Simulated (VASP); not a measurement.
# GaAs: G0W0 quasiparticle levels with PBEsol

GaAs:

```
Ga As
1.0
     0.00000    2.80122    2.80122
     2.80122    0.00000    2.80122
     2.80122    2.80122    0.00000
Ga As
1 1
Direct
  0.00000 0.00000 0.00000
  0.25000 0.25000 0.25000
```

```yaml
Program: VASP 6.6.1
Task: G0W0 quasiparticle levels
Functional: PBEsol
Potentials_or_basis: VASP PAW PBE potentials, release 64 (Ga_d_GW, As_GW)
Cutoff: 500 eV
k_mesh: 4 × 4 × 4
Occupations: gaussian, width 0.01 eV
Spin: no spin polarisation
Dipole_correction: no
GW_scheme: G0W0
GW_iterations: 1
Cutoff_of_the_response_function: 100
Frequency_points: 48
Empty_bands: 99
Further_INCAR_settings: ALGO = EVGW0; EDIFF = 1e-08; NBANDS = 108
```

```
Quasiparticle gap                                   : 1.62 eV
Least direct quasiparticle gap                      : 1.62 eV
Band gap of the starting levels on the mesh         : 0.64 eV
Least direct gap of the starting levels on the mesh : 0.64 eV
```

Run time: 2.3 min on 1 thread of Intel(R) Xeon(R) Platinum 8375C CPU @ 2.90GHz (Ice Lake) (shared host), peak memory 0.38 GiB.

Caveat: the k points lie up to 0.49 Å⁻¹ apart; screening cutoff and mesh are small and nothing is extrapolated, so the quasiparticle values aren't converged.

Checking the settings:

There is a warning in the output of the VASP run above:

```
Automatic setting of frequency mesh for GW failed. Frequency mesh
properly not suitable for determining QP energies. Consider
increasing number of kpoints.
```

The frequency grid, with NOMEGA = 48 and OMEGAMAX left to VASP, is too coarse for a Kohn–Sham gap of 0.64 eV. The warning speaks of k-points, but it appears when OMEGAMAX/NOMEGA is more than about half the Kohn–Sham gap, and a denser frequency grid ends it on the same k mesh.

The run was repeated with these lines in the INCAR, and nothing else changed:

```
NOMEGA = 112
OMEGAMAX = 30
```

The warning no longer appears. A third run, with NOMEGA = 208, tests whether that is enough.

|  | first run | second run | third run |
| --- | --- | --- | --- |
| quasiparticle gap (eV) | 1.62 | 1.62 | 1.59 |

Here the coarse grid did little harm: the three gaps lie within 0.03 eV. That could only be known by checking. The k mesh, the bands and the response cutoff are unchanged, so this says nothing about their convergence.

All runs used VASP 6.6.1, the later ones in a build with local bug fixes that don't change this comparison. The second took 87 s on one core of an Intel Xeon 6975P-C, on a shared host.

Launch command:

```sh
cat potpaw_PBE.64/Ga_d_GW/POTCAR potpaw_PBE.64/As_GW/POTCAR > POTCAR
cp INCAR.step1 INCAR
mpirun -np 1 vasp_std > vasp.out
cp INCAR.step2 INCAR
mpirun -np 1 vasp_std > vasp.out
cp INCAR.step3 INCAR
mpirun -np 1 vasp_std > vasp.out
```
